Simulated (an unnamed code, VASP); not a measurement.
# PtSeS in two plane-wave programs, part 3 of 3

One calculation is typed for both programs; each brings its own data sets. How far apart do they land? The cell is taken from a series of runs on this material, whose earlier steps may have relaxed, scaled, displaced or heated it; both programs get it as it stands.

VASP 6.6.1 and the unnamed code.

So far: VASP: zone-centre phonons, PBEsol, pair 1; the unnamed code: zone-centre phonons, PBEsol, pair 1; Side by side; VASP: zone-centre phonons, PBEsol, pair 2; the unnamed code: zone-centre phonons, PBEsol, pair 2; Differences.

## Step 8: unnamed code: zone-centre phonons, PBEsol, pair 3

Level of this step: the unnamed code beside VASP: Kohn-Sham DFT, plane waves, PBEsol (unnamed code).

Second derivatives magnify differences that forces hide, and they need a tight electronic threshold.

The cell is taken from a series of runs on this material, whose earlier steps may have relaxed, scaled, displaced or heated it; both programs get it as it stands.

The input, input.yaml:

```yaml
crystal:
  lattice:
    - [3.6159816608, 0.0, 0.0]
    - [-1.8079908304, 3.1628472976, 0.0]
    - [0.0, 0.0, 30.0]
  atoms:
    - { symbol: Pt, position: [-9.88371e-05, -0.0001976741, 0.3336814839] }
    - { symbol: S, position: [0.332345428, 0.664690856, 0.3730991071] }
    - { symbol: Se, position: [0.6677534091, 0.3355068181, 0.2898860756] }
  periodic: [true, true, false]
kpoints:
  mp_grid: { grid: [9, 9, 1] }
hamiltonian:
  xc: pbesol
  pseudopotentials: { kind: paw, paw: { folder: soft_1 }, xc_functional: pbe }
scf:
  occupations: { method: fixed }
output:
  eigenvalues: true
phonons:
  method: dfpt
```

Launch:

```sh
> dft run input.yaml --threads 4 --pin off --max-ram 16384MiB --backend cpu --events-out ev --progress --plain --runs-dir out
```

Numbers of over 12 decimals in the logs are rounded to 6 here.

What it wrote:

```text
[...]
Crystal: 3 atoms, lattice volume = 343.104 Å³
Basis set: ecut = 420 eV, 6625 PW (Γ), exchange–correlation on 50×50×432 points (8 copies of the dense FFT grid, shifted against one another)
Bands: 24, of which v1, the nominal top of the filled ones, is band 20 counted from 1 (19 counted from 0)
Symmetry: 2 space group operations
k-points: 25 of 81 (time reversal used)
[...]
k-point 2: bands = [... 16 lower, -8.1594, -6.4775, -6.3103, -6.0876, -4.4916, -3.2890, -0.1793, 0.1283]
  k-point 24: bands = [... 16 lower, -8.2205, -7.6800, -7.2980, -6.1855, -4.3343, -3.6322, 0.3551, 1.0073]
[...]
ASR residual: 2.602e-4 → 0.000e0 eV/Å²; symmetrization residual: 1.336e-5 eV/Å²
  ASR residual per site (eV/Å²): 2.60e-4 6.47e-5 1.54e-4
  Γ frequencies (cm⁻¹): 0.00 0.00 0.00 207.56 208.70 223.63 290.18 293.63 318.06
[...]
[key lines of the parts left out:]
SCF converged after 13 iterations
Free energy (F): -18695.597623 eV
Fermi energy:    -5.962598 eV
```

It took 74 s on 4 threads of Arm Neoverse V2, shared host; peak memory 1.2 GiB.

## Step 9: VASP: zone-centre phonons, PBEsol, pair 3

The same cell, functional and mesh now go to VASP, with its own data sets.

The input, INCAR:

```
SYSTEM = PtSeS
PREC = Accurate
ENCUT = 500
EDIFF = 1E-08
NELM = 120
ISMEAR = 0
SIGMA = 0.01
LREAL = .FALSE.
ALGO = Normal
GGA = PS
NBANDS = 17
LASPH = .TRUE.
LORBIT = 11
LWAVE = .FALSE.
LCHARG = .FALSE.
ISIF = 2
LDIPOL = .TRUE.
IDIPOL = 3
DIPOL = 0.5 0.5 0.332
LVHAR = .TRUE.
IBRION = 8
GGA_COMPAT = .FALSE.
EFERMI = MIDGAP
NELMDL = -8
KPAR = 2
```

The input, POSCAR:

```
PtSeS
1.0
    3.6159816608      0.0000000000      0.0000000000
   -1.8079908304      3.1628472976      0.0000000000
    0.0000000000      0.0000000000     30.0000000000
Pt S Se
1 1 1
Direct
    0.9999011629      0.9998023259      0.3336814839
    0.3323454280      0.6646908560      0.3730991071
    0.6677534091      0.3355068181      0.2898860756
```

The input, KPOINTS:

```
Automatic mesh
0
Gamma
9 9 1
0 0 0
```

PAW data sets: Pt, S and Se (PBE family, release 64).

Launch:

```sh
> mpirun -np 2 vasp_std
```

What it wrote:

```text
[... set-up lines as in an earlier step ...]
 entering main loop
       N       E                     dE             d eps       ncg     rms          rms(c)
DAV:   1     0.175697185339E+03    0.17570E+03   -0.67573E+03   850   0.879E+02
DAV:   2     0.282770511867E+01   -0.17287E+03   -0.16375E+03  1466   0.161E+02
DAV:   3    -0.171469022914E+02   -0.19975E+02   -0.19821E+02  1110   0.700E+01
DAV:   4    -0.174667867039E+02   -0.31988E+00   -0.31935E+00  1159   0.107E+01
[...]
DAV:  30    -0.163039058487E+02   -0.31228E-07    0.25417E-10   855   0.387E-05    0.849E-06
DAV:  31    -0.163039058634E+02   -0.14641E-07    0.34376E-10   878   0.258E-05    0.451E-06
DAV:  32    -0.163039058689E+02   -0.54840E-08    0.39053E-10   844   0.154E-05
   1 F= -.16303906E+02 E0= -.16303906E+02  d E =0.000000E+00
 Linear response reoptimize wavefunctions to high precision
DAV:   1    -0.163039058714E+02   -0.25418E-08    0.39434E-10   912   0.954E-06
DAV:   2    -0.163039058714E+02    0.45475E-11    0.40958E-10   954   0.241E-06
 Linear response DOF=           9
 Linear response progress:
[...]
RMM:   9    -0.744597943672E-01    0.15937E-07   -0.10295E-08  1562   0.139E-04    0.413E-05
RMM:  10    -0.744597364322E-01    0.57935E-07    0.12315E-09  1542   0.659E-05    0.192E-05
RMM:  11    -0.744597375625E-01   -0.11303E-08   -0.79364E-09  1549   0.475E-05    0.508E-06
 first order change of Fermi-energy   0.63821E+00
 force on displaced ion       3 direction 2 :  -0.000  -9.435   0.035
 Linear response progress:
  Degree of freedom:   9/  9
       N       E                     dE             d eps       ncg     rms          rms(c)
RMM:   1    -0.117803116020E+00   -0.11780E+00    0.51246E-02  2281   0.154E+00
RMM:   2    -0.112702328763E+00    0.51008E-02   -0.44497E-03  1516   0.383E-01    0.249E-01
RMM:   3    -0.110862262911E+00    0.18401E-02   -0.13274E-02  1563   0.428E-01    0.225E-01
RMM:   4    -0.109022806820E+00    0.18395E-02   -0.15045E-03  1503   0.174E-01    0.960E-02
[...]
RMM:  24    -0.109384126074E+00   -0.28440E-07   -0.13862E-08  1524   0.172E-05    0.287E-07
RMM:  25    -0.109384144582E+00   -0.18508E-07   -0.15086E-08  1548   0.171E-05    0.142E-07
RMM:  26    -0.109384150568E+00   -0.59856E-08   -0.17023E-08  1537   0.169E-05    0.900E-08
 first order change of Fermi-energy  -0.26944E+00
 force on displaced ion       3 direction 3 :   0.000   0.036 -10.974
 Linear response finished
```

OUTCAR, selected parts (step 9):

```text
  Total       -0.1950929     -0.6083326     -0.0263804      0.0000000      0.0000255      0.0000000
  in kB       -0.9110169     -2.8407042     -0.1231875      0.0000000      0.0001190      0.0000000
  external PRESSURE =      -1.2916362 kB  Pullay stress =       0.0000000 kB

 POSITION                                       TOTAL-FORCE (eV/Angst)
 -----------------------------------------------------------------------------------
      1.80799      3.16222     10.01044         0.000000     -0.000327      0.023033
     -0.00000      2.10232     11.19297         0.000000      0.000207     -0.014201
      1.80799      1.06116      8.69658         0.000000      0.000121     -0.008832
 -----------------------------------------------------------------------------------
    total drift:                               -0.000000      0.000071      0.000001

[... 1 part as in an earlier step ...]

[... 1 further part left out ...]
```

## Step 10: Side by side

What differs besides the data sets and the points named for the pairs above, as far as they apply: the data sets hold 40 valence electrons in the unnamed code (on its PAW soft_1 files) and 22 in VASP. Total energies have different zeros and are not compared.

The two programs side by side:

| quantity | unnamed code | VASP | difference |
| --- | --- | --- | --- |
| optical mode 1 (cm⁻¹) | 207.6 | 208.2 | -0.30 % |
| optical mode 2 (cm⁻¹) | 208.7 | 209.4 | -0.32 % |
| optical mode 3 (cm⁻¹) | 223.6 | 224.6 | -0.41 % |
| optical mode 4 (cm⁻¹) | 290.2 | 290.2 | +0.00 % |
| optical mode 5 (cm⁻¹) | 293.6 | 293.6 | +0.00 % |
| optical mode 6 (cm⁻¹) | 318.1 | 319.5 | -0.47 % |

Modes are paired by rising frequency, not by their patterns, so a pair may set unlike modes beside each other; they are those without the splitting of longitudinal modes. Where the cell holds vacuum, a pressure given here is an average over it and none of the material.

## Step 11: What came out

```json
{
  "r.m.s. difference of the optical zone-centre modes, each program's sorted by frequency (zone-centre phonons, PBEsol, pair 1)": "0.87 cm⁻¹",
  "r.m.s. difference of the optical zone-centre modes, each program's sorted by frequency (zone-centre phonons, PBEsol, pair 2)": "0.80 cm⁻¹",
  "r.m.s. difference of the optical zone-centre modes, each program's sorted by frequency (zone-centre phonons, PBEsol, pair 3)": "0.80 cm⁻¹"
}
```

In words: The r.m.s. difference of the optical zone-centre modes, each program's sorted by frequency is 0.87 cm⁻¹ (zone-centre phonons, PBEsol, pair 1). The data sets hold unlike numbers of valence electrons (40 in the unnamed code and 22 in VASP), so part of the differences may come from the potentials. How closely two codes agree says nothing of how well the functional describes the real material.

## A check: the dipole correction in a response run

Step 2, named below, is in an earlier part.

The input of VASP's phonon run in step 2 combines linear response (IBRION = 8) with the dipole correction (LDIPOL). VASP doesn't warn of that, but in this version the combination can spoil the modes that move atoms along the normal.

The rerun leaves the dipole correction out. Changes to INCAR:

```diff
-LDIPOL = .TRUE.
-IDIPOL = 3
-DIPOL = 0.5 0.5 0.332
-LVHAR = .TRUE.
-KPAR = 2
+KPAR = 4
```

KPAR shares the k points among the ranks. The runs of the test:

| run | LDIPOL |
| --- | --- |
| first run | on |
| rerun | off |
| finite displacements | on |

The modes in cm⁻¹, with imaginary ones negative and each column sorted, so that a row need not be the same vibration throughout:

| no. | first run | rerun | finite displacements |
| --- | --- | --- | --- |
| 1 | -3.0 | 0.0 | 0.0 |
| 2 | 0.0 | 0.0 | 0.0 |
| 3 | 0.0 | 0.0 | 0.0 |
| 4 | 209.5 | 209.5 | 209.5 |
| 5 | 209.5 | 209.5 | 209.5 |
| 6 | 225.1 | 225.1 | 225.0 |
| 7 | 295.2 | 295.2 | 295.2 |
| 8 | 295.2 | 295.2 | 295.2 |
| 9 | 321.5 | 320.2 | 320.3 |

Finite displacements (IBRION = 6) are an independent check, and do work with the dipole correction. Row by row, the rerun and that check differ by at most 0.2 cm⁻¹. Differences are taken before rounding. The first run was on 2 MPI ranks of Intel Xeon Platinum 8488C (Sapphire Rapids), shared host. The new runs used another build of VASP 6.6.1, on 4 MPI ranks of AMD EPYC (Zen 3) in a virtual machine, shared host.

Other runs of this study shared this setting, and were rerun too (modes are numbered from the lowest):

| run | quantity | first | rerun |
| --- | --- | --- | --- |
| PBEsol phonon run, first cell vector 3.652 Å | mode 1 (cm⁻¹) | -2.7 | 0.0 |
|  | mode 9 (cm⁻¹) | 319.5 | 318.3 |
| PBEsol phonon run, first cell vector 3.616 Å (step 9) | mode 1 (cm⁻¹) | -2.7 | 0.0 |
|  | mode 9 (cm⁻¹) | 319.5 | 318.3 |

Row by row, the first run and the rerun differ by at most 3.0 cm⁻¹. The other numbers above are still those of the first settings.

[Lines on the potential files, build, host, timing and source positions are cut from VASP's logs without a mark.]

[Logs are printed without paths, hosts, clocks, repeated set-up lines and the standing remarks that a program may print on its own settings, such as how far it seeks lower states.]

[Hosts, paths, dates, database ids (printed as entryN), source tags and the programs' standing remarks are cut or masked in the printed files.]

[VASP runs that did not converge can be left out without a line of their own.]
